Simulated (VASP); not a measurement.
Here is a VASP 6.6.1 calculation.

INCAR

```
PREC     = Normal         # precision mode
ENCUT    = 520            # plane-wave cutoff, eV
EDIFF    = 1E-5           # SCF threshold, eV
ISMEAR   = 0              # smearing method
SIGMA    = 0.05           # smearing width, eV
LREAL    = Auto         
LASPH    = True           # aspherical terms in the spheres
NELM     = 80             # most SCF steps
ALGO     = Fast           # electronic algorithm
ISIF     = 2              # what is computed and relaxed
LWAVE    = False          # write WAVECAR
LCHARG   = False          # write CHGCAR
GGA      = PE             # functional
KPAR     = 4
```

File KPOINTS:

```
Automatic mesh
0
Gamma
  5 5 3
```

POSCAR

```
MgSe
1.0
    4.2533280000      0.0000000000      0.0000000000
   -4.2533280000      7.3669800000      0.0000000000
    0.0000000000      0.0000000000      6.8678500000
Mg Se
4 4
Direct
    0.6666670000      0.1666665000      0.4983160000
    0.6666670000      0.6666665000      0.4983160000
    0.3333330000      0.3333335000      0.9983160000
    0.3333330000      0.8333335000      0.9983160000
    0.6666670000      0.1666665000      0.8768460000
    0.6666670000      0.6666665000      0.8768460000
    0.3333330000      0.3333335000      0.3768460000
    0.3333330000      0.8333335000      0.3768460000
```

Potentials or basis: VASP PAW PBE potentials, release 64 (Mg, Se).

Run with:

```bash
$ cat potpaw_PBE.64/Mg/POTCAR potpaw_PBE.64/Se/POTCAR > POTCAR
$ mpirun -np 4 vasp_std > vasp.out
```

**Question.** Estimate the band gap on the k mesh.

**Answer.** 2.56 eV.

**Question.** Estimate the largest force.

**Answer.** 0.010 eV/Å.

**Question.** Estimate the pressure.

**Answer.** 0.0 GPa.

Stress tensor (GPa, compression positive):
```
 0.08  0.00  0.00
 0.00  0.05  0.00
 0.00  0.00 -0.02
```

Caveat: an odd mesh through Γ misses points on the zone boundary, where band edges often lie.

Timing: the PBE single point behind this (8 atoms in its input) took 10 s of wall time on 4 MPI ranks of Intel Xeon 6975P-C (Granite Rapids). The host was shared, so the time is rough.

A second look at the settings:

There is a warning in the output of the VASP run above:

```
You have a (more or less) 'small supercell' and for smaller cells
it is recommended to use the reciprocal-space projection scheme!
The real-space optimization is not efficient for small cells and it
is also less accurate ...
Therefore, set LREAL=.FALSE. in the INCAR file.
```

LREAL = Auto evaluates the projectors on a real-space grid. That approximation is meant to save time in large cells, and LREAL = .FALSE. avoids its error.

So the calculation was run again with this line in the INCAR, all else as before:

```
LREAL = .FALSE.
```

The warning no longer appears.

|  | first run | second run |
| --- | --- | --- |
| gap on the k mesh (eV) | 2.56 | 2.56 |
| largest force on an atom (eV/Å) | 0.010 | 0.003 |

Here the changes are small in absolute terms, which could only be known by checking.

Both runs used VASP 6.6.1, the later one in a build with local bug fixes. The second took 25 s on one core of an Intel Xeon 6975P-C, on a shared host.
